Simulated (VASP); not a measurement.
# SiMo3 (Pm-3n) in VASP: single point with PBE

Aim: the single point of SiMo3 with PBE.

All numbers are computed with VASP 6.6.1; they aren't measurements. Logs are shortened: lines on timing, memory, paths and dates and some standing lists are left out, and cuts for length are marked.

## 1. Starting point

The structure is cubic, space group Pm-3n (No. 223). The conventional cell has a = 4.909 Å, b = 4.909 Å, c = 4.909 Å, α = 90.00°, β = 90.00°, γ = 90.00°. Si (site symmetry m-3) has 12 Mo at 2.74 Å as nearest neighbours. Around Mo (site symmetry -4m2) lie 2 Mo at 2.45 Å and 4 Si at 2.74 Å.

The cell was built by a generator and needn't be a form met in nature.

## 2. Single point, PBE

Contents of INCAR:

```
PREC = Normal
ENCUT = 520
EDIFF = 1E-5
ISMEAR = 0
SIGMA = 0.15
LREAL = Auto
LASPH = T
NELM = 80
ALGO = Fast
ISIF = 2
LWAVE = F
LCHARG = F
GGA = PE
```

Contents of KPOINTS:

```
regular mesh
0
Gamma
  5 5 5
```

Contents of POSCAR:

```
SiMo3
1.0
    4.9093800000      0.0000000000      0.0000000000
    0.0000000000      4.9093800000      0.0000000000
    0.0000000000      0.0000000000      4.9093800000
Si Mo
2 6
Direct
    0.0000000000      0.0000000000      0.0000000000
    0.5000000000      0.5000000000      0.5000000000
    0.2500000000      0.5000000000      0.0000000000
    0.7500000000      0.5000000000      0.0000000000
    0.0000000000      0.2500000000      0.5000000000
    0.0000000000      0.7500000000      0.5000000000
    0.5000000000      0.0000000000      0.2500000000
    0.5000000000      0.0000000000      0.7500000000
```

Potentials or basis: VASP PAW PBE potentials, release 64 (Si, Mo_sv).

On the command line:

```
$ cat potpaw_PBE.64/Si/POTCAR potpaw_PBE.64/Mo_sv/POTCAR > POTCAR
$ mpirun -np 1 vasp_std > vasp.out
```

OUTCAR:

```text
PREC = Normal
   ENCUT = 520
   EDIFF = 1E-5
   ISMEAR = 0
   LREAL = Auto
   LASPH = T
   NELM = 80
   ISIF = 2
   GGA = PE

 ion  position               nearest neighbor table
   1  0.000  0.000  0.000-   3 2.74   4 2.74   5 2.74   6 2.74   7 2.74   8 2.74   5 2.74   6 2.74
                             3 2.74   4 2.74   7 2.74   8 2.74
   2  0.500  0.500  0.500-   3 2.74   4 2.74   5 2.74   6 2.74   7 2.74   8 2.74   3 2.74   4 2.74
                             7 2.74   8 2.74   5 2.74   6 2.74
   3  0.250  0.500  0.000-   4 2.45   4 2.45   1 2.74   2 2.74   1 2.74   2 2.74   8 3.01   5 3.01
                             5 3.01   6 3.01   6 3.01   7 3.01   8 3.01   7 3.01
   4  0.750  0.500  0.000-   3 2.45   3 2.45   1 2.74   2 2.74   1 2.74   2 2.74   8 3.01   5 3.01
                             5 3.01   6 3.01   6 3.01   7 3.01   8 3.01   7 3.01
   5  0.000  0.250  0.500-   6 2.45   6 2.45   1 2.74   1 2.74   2 2.74   2 2.74   8 3.01   4 3.01
                             3 3.01   4 3.01   3 3.01   7 3.01   7 3.01   8 3.01
   6  0.000  0.750  0.500-   5 2.45   5 2.45   1 2.74   1 2.74   2 2.74   2 2.74   8 3.01   4 3.01
                             3 3.01   4 3.01   3 3.01   7 3.01   7 3.01   8 3.01
   7  0.500  0.000  0.250-   8 2.45   8 2.45   1 2.74   2 2.74   2 2.74   1 2.74   3 3.01   4 3.01
                             5 3.01   3 3.01   4 3.01   6 3.01   5 3.01   6 3.01
   8  0.500  0.000  0.750-   7 2.45   7 2.45   1 2.74   2 2.74   2 2.74   1 2.74   3 3.01   4 3.01
                             5 3.01   3 3.01   4 3.01   6 3.01   5 3.01   6 3.01

  LATTYP: Found a simple cubic cell.
 ALAT       =     4.9093800000

  Lattice vectors:

 A1 = (   4.9093800000,   0.0000000000,   0.0000000000)
 A2 = (   0.0000000000,   4.9093800000,   0.0000000000)
 A3 = (   0.0000000000,   0.0000000000,   4.9093800000)

Analysis of symmetry for initial positions (statically):
=====================================================================
 Subroutine PRICEL returns:
 Original cell was already a primitive cell.

 Routine SETGRP: Setting up the symmetry group for a
 simple cubic supercell.

 Subroutine GETGRP returns: Found 48 space group operations
 (whereof 24 operations were pure point group operations)
 out of a pool of 48 trial point group operations.

The static configuration has the point symmetry T_h .
 The point group associated with its full space group is O_h .

Analysis of symmetry for dynamics (positions and initial velocities):
=====================================================================
 Subroutine PRICEL returns:
 Original cell was already a primitive cell.

 Routine SETGRP: Setting up the symmetry group for a
 simple cubic supercell.

 Subroutine GETGRP returns: Found 48 space group operations
 (whereof 24 operations were pure point group operations)
 out of a pool of 48 trial point group operations.

The dynamic configuration has the point symmetry T_h .
 The point group associated with its full space group is O_h .

 Subroutine INISYM returns: Found 48 space group operations
 (whereof 24 operations are pure point group operations),
 and found     1 'primitive' translations

----------------------------------------------------------------------------------------

                                     Primitive cell

  volume of cell :     118.3259

  direct lattice vectors                    reciprocal lattice vectors
     4.909380000  0.000000000  0.000000000     0.203691709  0.000000000  0.000000000
     0.000000000  4.909380000  0.000000000     0.000000000  0.203691709  0.000000000
     0.000000000  0.000000000  4.909380000     0.000000000  0.000000000  0.203691709

  length of vectors
     4.909380000  4.909380000  4.909380000     0.203691709  0.203691709  0.203691709

  position of ions in fractional coordinates (direct lattice)
     0.000000000  0.000000000  0.000000000
     0.500000000  0.500000000  0.500000000
     0.250000000  0.500000000  0.000000000
     0.750000000  0.500000000  0.000000000
     0.000000000  0.250000000  0.500000000
     0.000000000  0.750000000  0.500000000
     0.500000000  0.000000000  0.250000000
     0.500000000  0.000000000  0.750000000

  ion indices of the primitive-cell ions
   primitive index   ion index
                 1           1
                 2           2
                 3           3
                 4           4
                 5           5
                 6           6
                 7           7
                 8           8

----------------------------------------------------------------------------------------

 KPOINTS: regular mesh

Automatic generation of k-mesh.
 Grid dimensions read from file:
 generate k-points for:    5    5    5

 Generating k-lattice:

  Cartesian coordinates                     Fractional coordinates (reciprocal lattice)
     0.040738342  0.000000000  0.000000000     0.200000000  0.000000000  0.000000000
     0.000000000  0.040738342  0.000000000     0.000000000  0.200000000  0.000000000
     0.000000000  0.000000000  0.040738342     0.000000000  0.000000000  0.200000000

  Length of vectors
     0.040738342  0.040738342  0.040738342

  Shift w.r.t. Gamma in fractional coordinates (k-lattice)
     0.000000000  0.000000000  0.000000000

 Subroutine IBZKPT returns following result:
 ===========================================

 Found     10 irreducible k-points:

 Following reciprocal coordinates:
            Coordinates               Weight
  0.000000  0.000000  0.000000      1.000000
  0.200000  0.000000  0.000000      6.000000
  0.400000  0.000000  0.000000      6.000000
  0.200000  0.200000  0.000000     12.000000
  0.400000  0.200000  0.000000     24.000000
  0.400000  0.400000  0.000000     12.000000
  0.200000  0.200000  0.200000      8.000000
  0.400000  0.200000  0.200000     24.000000
  0.400000  0.400000  0.200000     24.000000
  0.400000  0.400000  0.400000      8.000000
   k-points           NKPTS =     10   k-points in BZ     NKDIM =     10   number of bands    NBANDS=     55
   number of dos      NEDOS =    301   number of ions     NIONS =      8
   total plane-waves  NPLWV =  21952
   dimension x,y,z NGX =    28 NGY =   28 NGZ =   28
   dimension x,y,z NGXF=    56 NGYF=   56 NGZF=   56
   ions per type =               2   6
   NGX,Y,Z   is equivalent  to a cutoff of   9.48,  9.48,  9.48 a.u.
   NGXF,Y,Z  is equivalent  to a cutoff of  18.96, 18.96, 18.96 a.u.
 SYSTEM =  unknown system
   PREC   = normal    normal or accurate (medium, high low for compatibility)
   ISTART =      0    job   : 0-new  1-cont  2-samecut
   ICHARG =      2    charge: 1-file 2-atom 10-const
   ISPIN  =      1    spin polarized calculation?
   LNONCOLLINEAR =      F non collinear calculations
   LSORBIT =      F    spin-orbit coupling
   LASPH  =      T    aspherical Exc in radial PAW
   ENCUT  =  520.0 eV  38.22 Ry    6.18 a.u.   9.13  9.13  9.13*2*pi/ulx,y,z
   NELM   =     80;   NELMIN=  2; NELMDL= -5     # of ELM steps
   EDIFF  = 0.1E-04   stopping-criterion for ELM
   LREAL  =      T    real-space projection
   EDIFFG = 0.1E-03   stopping-criterion for IOM
   NSW    =      0    number of steps for IOM
   IBRION =     -1    ionic relax: 0-MD 1-quasi-New 2-CG
   NFREE  =      0    steps in history (QN), initial steepest desc. (CG)
   ISIF   =      2    stress and relaxation
   ISYM   =      2    0-nonsym 1-usesym 2-fastsym
   POTIM  = 0.5000    time-step for ionic-motion
   TEBEG  =    0.0;   TEEND  =   0.0 temperature during run
   PSTRESS=    0.0 pullay stress
   NELECT =      92.0000    total number of electrons
   NUPDOWN=      -1.0000    fix difference up-down
   EMIN   =  10.00;   EMAX   =-10.00  energy-range for DOS
   EFERMI =   0.00;   METHOD = LEGACY
   ISMEAR =     0;   SIGMA  =   0.15  broadening in eV -4-tet -1-fermi 0-gaus
   EFERMI_NEDOS =   21; number of points for ismear=-14 and -15
   IALGO  =     68    algorithm
   IMIX   =      4    mixing-type and parameters
     AMIX     =   0.40;   BMIX     =  1.00
     AMIX_MAG =   1.60;   BMIX_MAG =  1.00
  volume/ion in A,a.u.               =      14.79        99.81
  Fermi-wavevector in a.u.,A,eV,Ry     =   1.505373  2.844742 30.832814  2.266148
  Thomas-Fermi vector in A             =   2.616230
   LORBIT       =      0    0 simple, 1 ext, 2 COOP (PROOUT), +10 PAW based schemes
   GGA     = PE    functional components
   LHFCALC =     F    Hartree Fock is set to
   AEXX    =    0.0000 exact exchange contribution
   IVDW    =     0    specifies the selected vdW correction
   LEPSILON=     F    determine dielectric tensor
   LRPA    =     F    only Hartree local field effects (RPA)
 non-spin polarized calculation
 RMM-DIIS sequential band-by-band and
 Gauss-broadening in eV      SIGMA  =   0.15
  energy-cutoff  :      520.00
  volume of cell :      118.33
 maximum number of plane-waves:      3199
   NGX = 19   NGY = 19   NGZ = 19

 number of electron      92.0000130 magnetization

 Free energy of the ion-electron system (eV)
  ---------------------------------------------------
  entropy T*S    EENTRO =        -0.03454553
  ext. energy  EPLUGINS =         0.00000000
  ---------------------------------------------------
  free energy    TOTEN  =       -79.08658704 eV

  energy without entropy =      -79.05204151  energy(sigma->0) =      -79.06931427

 E-fermi :  12.5880     XC(G=0): -13.0461

 val. band max:       12.4929048936   @ k =   0.2000   0.2000   0.2000
 cond. band min:      12.6682680536   @ k =   0.4000   0.4000   0.2000
 fundamental gap:      0.1753631599
 Fermi energy:        12.5880192594

 k-point     1 :       0.0000    0.0000    0.0000
  band No.  band energies     occupation
      1     -48.7086      2.00000
      2     -48.5992      2.00000
      3     -48.5992      2.00000
      4     -48.2821      2.00000
      5     -48.2821      2.00000
      6     -48.2821      2.00000
[... 47 lines left out ...]
     54      15.2633      0.00000
     55      15.2642      0.00000

 k-point     2 :       0.2000    0.0000    0.0000
  band No.  band energies     occupation
      1     -48.6923      2.00000
      2     -48.6071      2.00000
      3     -48.5760      2.00000
      4     -48.3162      2.00000
      5     -48.2821      2.00000
      6     -48.2821      2.00000
[... 47 lines left out ...]
     54      15.1608      0.00000
     55      15.3054      0.00000

 k-point     3 :       0.4000    0.0000    0.0000
  band No.  band energies     occupation
      1     -48.6594      2.00000
      2     -48.6288      2.00000
      3     -48.5042      2.00000
      4     -48.4031      2.00000
      5     -48.2821      2.00000
      6     -48.2821      2.00000
[... 47 lines left out ...]
     54      15.0518      0.00000
     55      15.1754      0.00000

 k-point     4 :       0.2000    0.2000    0.0000
  band No.  band energies     occupation
      1     -48.6758      2.00000
      2     -48.5973      2.00000
      3     -48.5704      2.00000
      4     -48.3196      2.00000
      5     -48.3130      2.00000
      6     -48.2821      2.00000
[... 47 lines left out ...]
     54      14.9037      0.00000
     55      15.7411      0.00000

 k-point     5 :       0.4000    0.2000    0.0000
  band No.  band energies     occupation
      1     -48.6473      2.00000
      2     -48.6069      2.00000
      3     -48.5055      2.00000
      4     -48.4042      2.00000
      5     -48.3160      2.00000
      6     -48.2820      2.00000
[... 47 lines left out ...]
     54      14.7276      0.00000
     55      15.1492      0.00000

 k-point     6 :       0.4000    0.4000    0.0000
  band No.  band energies     occupation
      1     -48.6378      2.00000
      2     -48.5420      2.00000
      3     -48.4955      2.00000
      4     -48.4172      2.00000
      5     -48.3913      2.00000
      6     -48.2820      2.00000
[... 47 lines left out ...]
     54      14.7527      0.00000
     55      15.1536      0.00000

 k-point     7 :       0.2000    0.2000    0.2000
  band No.  band energies     occupation
      1     -48.6567      2.00000
      2     -48.5772      2.00000
      3     -48.5772      2.00000
      4     -48.3190      2.00000
      5     -48.3190      2.00000
      6     -48.3112      2.00000
[... 47 lines left out ...]
     54      14.8291      0.00000
     55      14.8387      0.00000

 k-point     8 :       0.4000    0.2000    0.2000
  band No.  band energies     occupation
      1     -48.6233      2.00000
      2     -48.5960      2.00000
      3     -48.5074      2.00000
      4     -48.4050      2.00000
      5     -48.3175      2.00000
      6     -48.3153      2.00000
[... 47 lines left out ...]
     54      14.5518      0.00000
     55      14.8561      0.00000

 k-point     9 :       0.4000    0.4000    0.2000
  band No.  band energies     occupation
      1     -48.6057      2.00000
      2     -48.5361      2.00000
      3     -48.4992      2.00000
      4     -48.4156      2.00000
      5     -48.3950      2.00000
      6     -48.3168      2.00000
[... 47 lines left out ...]
     54      14.4233      0.00000
     55      14.7380      0.00000

 k-point    10 :       0.4000    0.4000    0.4000
  band No.  band energies     occupation
      1     -48.5317      2.00000
      2     -48.5101      2.00000
      3     -48.5101      2.00000
      4     -48.4105      2.00000
      5     -48.4105      2.00000
      6     -48.3994      2.00000
[... 47 lines left out ...]
     54      14.3830      0.00000
     55      14.4710      0.00000

------------------------ aborting loop because EDIFF is reached ----------------------------------------

  FORCE on cell =-STRESS in cart. coord.  units (eV):
  Direction    XX          YY          ZZ          XY          YZ          ZX
  --------------------------------------------------------------------------------------
  -------------------------------------------------------------------------------------
  Total       -0.4750408     -0.4750408     -0.4750408     -0.0000000     -0.0000000      0.0000000
  in kB       -6.4322292     -6.4322292     -6.4322292     -0.0000000     -0.0000000      0.0000000
  external PRESSURE =      -6.4322292 kB  Pullay stress =       0.0000000 kB

 VOLUME and BASIS-vectors are now :
 -----------------------------------------------------------------------------
  energy-cutoff  :      520.00
  volume of cell :      118.33
      direct lattice vectors                 reciprocal lattice vectors
     4.909380000  0.000000000  0.000000000     0.203691709  0.000000000  0.000000000
     0.000000000  4.909380000  0.000000000     0.000000000  0.203691709  0.000000000
     0.000000000  0.000000000  4.909380000     0.000000000  0.000000000  0.203691709

 POSITION                                       TOTAL-FORCE (eV/Angst)
 -----------------------------------------------------------------------------------
      0.00000      0.00000      0.00000        -0.000000      0.000000      0.000000
      2.45469      2.45469      2.45469        -0.000000      0.000000      0.000000
      1.22734      2.45469      0.00000        -0.000000      0.000000     -0.000000
      3.68203      2.45469      0.00000         0.000000     -0.000000      0.000000
      0.00000      1.22734      2.45469        -0.000000     -0.000000      0.000000
      0.00000      3.68203      2.45469         0.000000      0.000000     -0.000000
      2.45469      0.00000      1.22734        -0.000000     -0.000000      0.000000
      2.45469      0.00000      3.68203         0.000000     -0.000000     -0.000000
 -----------------------------------------------------------------------------------
    total drift:                                0.000000     -0.000000      0.000000

  FREE ENERGIE OF THE ION-ELECTRON SYSTEM (eV)
  ---------------------------------------------------
  free  energy   TOTEN  =       -79.0865870362 eV

  energy  without entropy=      -79.0520415084  energy(sigma->0) =      -79.06931427
```

Wall time 51 s (1 thread of AMD EPYC 7R13 (Zen 3), shared host); peak memory 0.15 GiB.

What came out:

| Property | Result |
| --- | --- |
| Free energy | -79.0866 eV |
| Pressure | -0.6 GPa |
| Band gap on the k mesh | none (metal or under the smearing width) |

The «fundamental gap» in VASP's log is the distance between the sampled levels on either side of the Fermi energy, which even a metal has on a finite mesh.

Checking the settings:

The output of the VASP run above holds a warning:

```
You have a (more or less) 'small supercell' and for smaller cells
it is recommended to use the reciprocal-space projection scheme!
The real-space optimization is not efficient for small cells and it
is also less accurate ...
Therefore, set LREAL=.FALSE. in the INCAR file.
```

LREAL = Auto evaluates the projectors on a real-space grid. That approximation is meant to save time in large cells, and LREAL = .FALSE. avoids its error.

The run was repeated with this line in the INCAR, and nothing else changed:

```
LREAL = .FALSE.
```

The warning no longer appears.

|  | first run | second run |
| --- | --- | --- |
| energy per atom, σ → 0 (eV) | -9.8837 | -9.8833 |
| pressure (GPa) | -0.64 | -0.59 |

Here the changes are small in absolute terms, which could only be known by checking.

Both runs used VASP 6.6.1, the later one in a build with local bug fixes. The second took 34 s on one core of an Intel Xeon Platinum 8375C, on a shared host.
